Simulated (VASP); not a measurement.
# SrMgBiO2 (Cmcm) in VASP: a series of runs, part 2 of 2

VASP 6.6.1. Earlier steps stand in the parts before.

**3. Single point, PBE**

INCAR

```
  PREC = Accurate
  ENCUT = 600
  EDIFF = 1E-6
  ISMEAR = -1
  SIGMA = 0.1
  LREAL = False
  LASPH = True
  NELM = 120
  ALGO = Normal
  ISIF = 2
  LWAVE = False
  LCHARG = False
  GGA = PE
  NBANDS = 58
  GGA_COMPAT = False
```

KPOINTS

```
regular mesh
0
Gamma
  5 5 4
```

POSCAR

```
SrMgBiO2
1.0
    5.9046752445      0.0000000000      0.0000000000
    2.9523376223     -7.2364893634      0.0000000000
    0.0000000000      0.0000000000     -5.8480808046
Mg O Sr Bi
2 4 2 2
Direct
    0.7468342701      0.5063314599      0.7500000000
    0.2531657299      0.4936685401      0.2500000000
    0.2327467356      0.0000000000      0.0000000000
    0.7672532644      0.0000000000      0.5000000000
    0.7672532644      0.0000000000      0.0000000000
    0.2327467356      0.0000000000      0.5000000000
    0.4184857501      0.1630284999      0.7500000000
    0.5815142499      0.8369715001      0.2500000000
    0.0743352259      0.8513295482      0.7500000000
    0.9256647741      0.1486704518      0.2500000000
```

Potentials or basis: VASP PAW PBE potentials, release 64 (Mg_sv, O, Sr_sv, Bi_d).

Started as:

```sh
$ cat potpaw_PBE.64/Mg_sv/POTCAR potpaw_PBE.64/O/POTCAR potpaw_PBE.64/Sr_sv/POTCAR potpaw_PBE.64/Bi_d/POTCAR > POTCAR
$ mpirun -np 1 vasp_std > vasp.out
```

OUTCAR:

```text
PREC = Accurate
   ENCUT = 600
   EDIFF = 1E-6
   ISMEAR = -1
   LREAL = False
   LASPH = True
   NELM = 120
   ISIF = 2
   GGA = PE

 ion  position               nearest neighbor table
   1  0.747  0.506  0.750-
   2  0.253  0.494  0.250-
   3  0.233  0.000  0.000-  10 2.28   9 2.28   8 2.45   7 2.45
   4  0.767  0.000  0.500-   9 2.28  10 2.28   7 2.45   8 2.45
   5  0.767  0.000  0.000-   9 2.28  10 2.28   7 2.45   8 2.45
   6  0.233  0.000  0.500-  10 2.28   9 2.28   8 2.45   7 2.45
   7  0.418  0.163  0.750-   4 2.45   5 2.45   3 2.45   6 2.45   9 3.72   9 3.72   8 3.76   8 3.76
                            10 4.16  10 4.16  10 4.16  10 4.16
   8  0.582  0.837  0.250-   3 2.45   6 2.45   5 2.45   4 2.45  10 3.72  10 3.72   7 3.76   7 3.76
                             9 4.16   9 4.16   9 4.16   9 4.16
   9  0.074  0.851  0.750-   4 2.28   5 2.28   3 2.28   6 2.28  10 3.63  10 3.63   7 3.72   7 3.72
                             8 4.16   8 4.16   8 4.16   8 4.16
  10  0.926  0.149  0.250-   3 2.28   6 2.28   5 2.28   4 2.28   9 3.63   9 3.63   8 3.72   8 3.72
                             7 4.16   7 4.16   7 4.16   7 4.16

  LATTYP: Found a base centered orthorhombic cell.
 ALAT       =     5.9046752445
 B/A-ratio  =     2.4511049512
 C/A-ratio  =     0.9904153171

  Lattice vectors:

 A1 = (   2.9523376222,   7.2364893634,   0.0000000000)
 A2 = (   2.9523376223,  -7.2364893634,   0.0000000000)
 A3 = (   0.0000000000,   0.0000000000,  -5.8480808046)

Analysis of symmetry for initial positions (statically):
=====================================================================
 Subroutine PRICEL returns:
 Original cell was already a primitive cell.

 Routine SETGRP: Setting up the symmetry group for a
 base centered orthorhombic supercell.

 Subroutine GETGRP returns: Found  8 space group operations
 (whereof  4 operations were pure point group operations)
 out of a pool of  8 trial point group operations.

The static configuration has the point symmetry C_2h.
 The point group associated with its full space group is D_2h.

Analysis of symmetry for dynamics (positions and initial velocities):
[... 158 lines left out ...]
   LRPA    =     F    only Hartree local field effects (RPA)
 non-spin polarized calculation
  energy-cutoff  :      600.00
  volume of cell :      249.88
 maximum number of plane-waves:      8373
   NGX = 23   NGY = 31   NGZ = 23

 number of electron      93.9999987 magnetization

 Free energy of the ion-electron system (eV)
  ---------------------------------------------------
  ext. energy  EPLUGINS =         0.00000000
  ---------------------------------------------------
  free energy    TOTEN  =       -45.86358580 eV

  energy without entropy =      -45.73679762  energy(sigma->0) =      -45.80019171

 E-fermi :   3.5433     XC(G=0):  -8.6147

 val. band max:        3.5350724909   @ k =  -0.2000   0.2000   0.5000
 cond. band min:       3.5450316139   @ k =   0.2000   0.0000   0.0000
 fundamental gap:      0.0099591230
 Fermi energy:         3.5433436101

 k-point     1 :       0.0000    0.0000    0.0000
  band No.  band energies     occupation
      1     -73.2430      2.00000
      2     -73.2429      2.00000
      3     -40.0489      2.00000
      4     -40.0488      2.00000
      5     -40.0018      2.00000
      6     -40.0015      2.00000
[... 1453 lines left out ...]
     57       7.5706      0.00000
     58       7.5712      0.00000

 [... further k-points ...]

------------------------ aborting loop because EDIFF is reached ----------------------------------------

  FORCE on cell =-STRESS in cart. coord.  units (eV):
  Direction    XX          YY          ZZ          XY          YZ          ZX
  --------------------------------------------------------------------------------------
  -------------------------------------------------------------------------------------
  Total        0.1781431      0.0386422      0.1752736     -0.0000000      0.0000000      0.0000000
  in kB        1.1422002      0.2477623      1.1238018     -0.0000000      0.0000000      0.0000000
  external PRESSURE =       0.8379214 kB  Pullay stress =       0.0000000 kB

 VOLUME and BASIS-vectors are now :
 -----------------------------------------------------------------------------
  energy-cutoff  :      600.00
  volume of cell :      249.88
      direct lattice vectors                 reciprocal lattice vectors
     5.904675244  0.000000000  0.000000000     0.169357324  0.069094277  0.000000000
     2.952337622 -7.236489363  0.000000000     0.000000000 -0.138188554  0.000000000
     0.000000000  0.000000000 -5.848080805     0.000000000  0.000000000 -0.170996269

 POSITION                                       TOTAL-FORCE (eV/Angst)
 -----------------------------------------------------------------------------------
      5.90468     -3.66406     -4.38606        -0.000000      0.001413      0.000000
      2.95234     -3.57243     -1.46202         0.000000     -0.001413     -0.000000
      1.37429      0.00000      0.00000        -0.022340     -0.000000     -0.000000
      4.53038      0.00000     -2.92404         0.022340     -0.000000      0.000000
      4.53038      0.00000      0.00000         0.022340     -0.000000      0.000000
      1.37429      0.00000     -2.92404        -0.022340     -0.000000      0.000000
      2.95234     -1.17975     -4.38606         0.000000     -0.063691      0.000000
      5.90468     -6.05674     -1.46202        -0.000000      0.063691      0.000000
      2.95234     -6.16064     -4.38606        -0.000000      0.048730     -0.000000
      5.90468     -1.07585     -1.46202         0.000000     -0.048730      0.000000
 -----------------------------------------------------------------------------------
    total drift:                               -0.000001      0.000001     -0.000000

  FREE ENERGIE OF THE ION-ELECTRON SYSTEM (eV)
  ---------------------------------------------------
  free  energy   TOTEN  =       -45.8635858037 eV

  energy  without entropy=      -45.7367976172  energy(sigma->0) =      -45.80019171
```

OSZICAR:

```text
N       E                     dE             d eps       ncg     rms          rms(c)
DAV:   1     0.116143946639E+04    0.11614E+04   -0.53532E+04  3292   0.187E+03
DAV:   2     0.119816507101E+03   -0.10416E+04   -0.10019E+04  3356   0.522E+02
DAV:   3    -0.403661386418E+02   -0.16018E+03   -0.15602E+03  4602   0.196E+02
DAV:   4    -0.560801203634E+02   -0.15714E+02   -0.15427E+02  4160   0.538E+01
DAV:   5    -0.581844830514E+02   -0.21044E+01   -0.20987E+01  5664   0.134E+01    0.319E+01
DAV:   6    -0.460068965465E+02    0.12178E+02   -0.59273E+01  4976   0.509E+01    0.250E+01
DAV:   7    -0.460787572714E+02   -0.71861E-01   -0.92802E+00  3944   0.111E+01    0.116E+01
DAV:   8    -0.459186153664E+02    0.16014E+00   -0.21453E+00  4122   0.560E+00    0.234E+00
DAV:   9    -0.458644467552E+02    0.54169E-01   -0.49856E-01  4576   0.319E+00    0.986E-01
DAV:  10    -0.458634925306E+02    0.95422E-03   -0.96434E-02  4138   0.152E+00    0.316E-01
DAV:  11    -0.458633810493E+02    0.11148E-03   -0.93237E-03  4472   0.448E-01    0.148E-01
DAV:  12    -0.458635498957E+02   -0.16885E-03   -0.21645E-03  4256   0.171E-01    0.862E-02
DAV:  13    -0.458635808152E+02   -0.30919E-04   -0.25180E-04  4520   0.799E-02    0.167E-02
DAV:  14    -0.458635839960E+02   -0.31808E-05   -0.23927E-05  4130   0.225E-02    0.750E-03
DAV:  15    -0.458635857084E+02   -0.17124E-05   -0.43757E-06  3176   0.968E-03    0.245E-03
DAV:  16    -0.458635858037E+02   -0.95235E-07   -0.44478E-07  2232   0.388E-03
   1 F= -.45863586E+02 E0= -.45800192E+02  d E =-.126788E+00
```

stdout:

```text
POSCAR found type information on POSCAR MgO SrBi
 POSCAR found :  4 types and      10 ions
 scaLAPACK will be used
 LDA part: xc-table for (Slater+PW92), standard interpolation
 POSCAR, INCAR and KPOINTS ok, starting setup
 FFT: planning ... GRIDC
 FFT: planning ... GRID_SOFT
 FFT: planning ... GRID
 WAVECAR not read
 entering main loop
```

Run time: 14 min. Hardware: 1 thread of AMD EPYC 7R43 (Zen 3), shared host; peak memory 0.63 GiB.

Results:

* Free energy: -45.8636 eV
* Pressure: 0.1 GPa
* Largest force: 0.064 eV/Å
* Band gap on the k mesh: zero (bands 47 and 48 overlap by 1.08 eV)

Forces in eV/Å, atoms in the order of the input:
```
Mg   0.000  0.001  0.000
Mg   0.000 -0.001  0.000
O   -0.022  0.000  0.000
O    0.022  0.000  0.000
O    0.022  0.000  0.000
O   -0.022  0.000  0.000
Sr   0.000 -0.064  0.000
Sr   0.000  0.064  0.000
Bi   0.000  0.049  0.000
Bi   0.000 -0.049  0.000
```

Levels at points of the mesh, in eV from the Fermi level:
| k point | band 43 | band 44 | band 45 | band 46 | band 47 | band 48 | band 49 | band 50 | band 51 | band 52 |
| --- | --- | --- | --- | --- | --- | --- | --- | --- | --- | --- |
| (0.00, 0.00, 0.00) | -2.90 | -2.87 | -2.62 | -0.76 | -0.13 | 0.16 | 0.48 | 0.50 | 1.42 | 1.47 |
| (0.00, 0.00, 0.50) | -2.94 | -2.94 | -2.17 | -2.17 | 0.66 | 0.66 | 0.87 | 0.87 | 1.44 | 1.44 |

Caveat: the cutoff is under 1.25 times the usual one of these potentials, so pressure, stress and relaxed cells hold a basis-set (Pulay) error; spin-orbit coupling is left out, which moves the levels of the heavy elements.

The «fundamental gap» in VASP's log is the distance between the sampled levels on either side of the Fermi energy, which even a metal has on a finite mesh.

Follow-up:

A setting needs another look in one of the VASP runs behind these results (SrMgBiO2, PBE, 5×5×4 mesh, Mg_sv Sr_sv Bi_d). ENCUT = 600 eV leaves little margin over the default cutoff (ENMAX) of the Mg_sv potential. An incomplete basis shows most in the stress, where it acts as a false pressure (Pulay stress), and so also in a relaxed cell. The usual choice for stresses is about 1.3 times the largest ENMAX.

So the calculation was run again with this line in the INCAR, and nothing else changed:

```
ENCUT = 650
```

|  | first run | second run |
| --- | --- | --- |
| pressure (GPa) | 0.08 | 0.00 |
| largest force on an atom (eV/Å) | 0.064 | 0.063 |

Here the changes are small in absolute terms, which could only be known by checking.

Both runs used VASP 6.6.1, the later one in a build with local bug fixes that don't change this comparison. The second took 9.1 min on one core of an Intel Xeon 6975P-C, on a shared host.
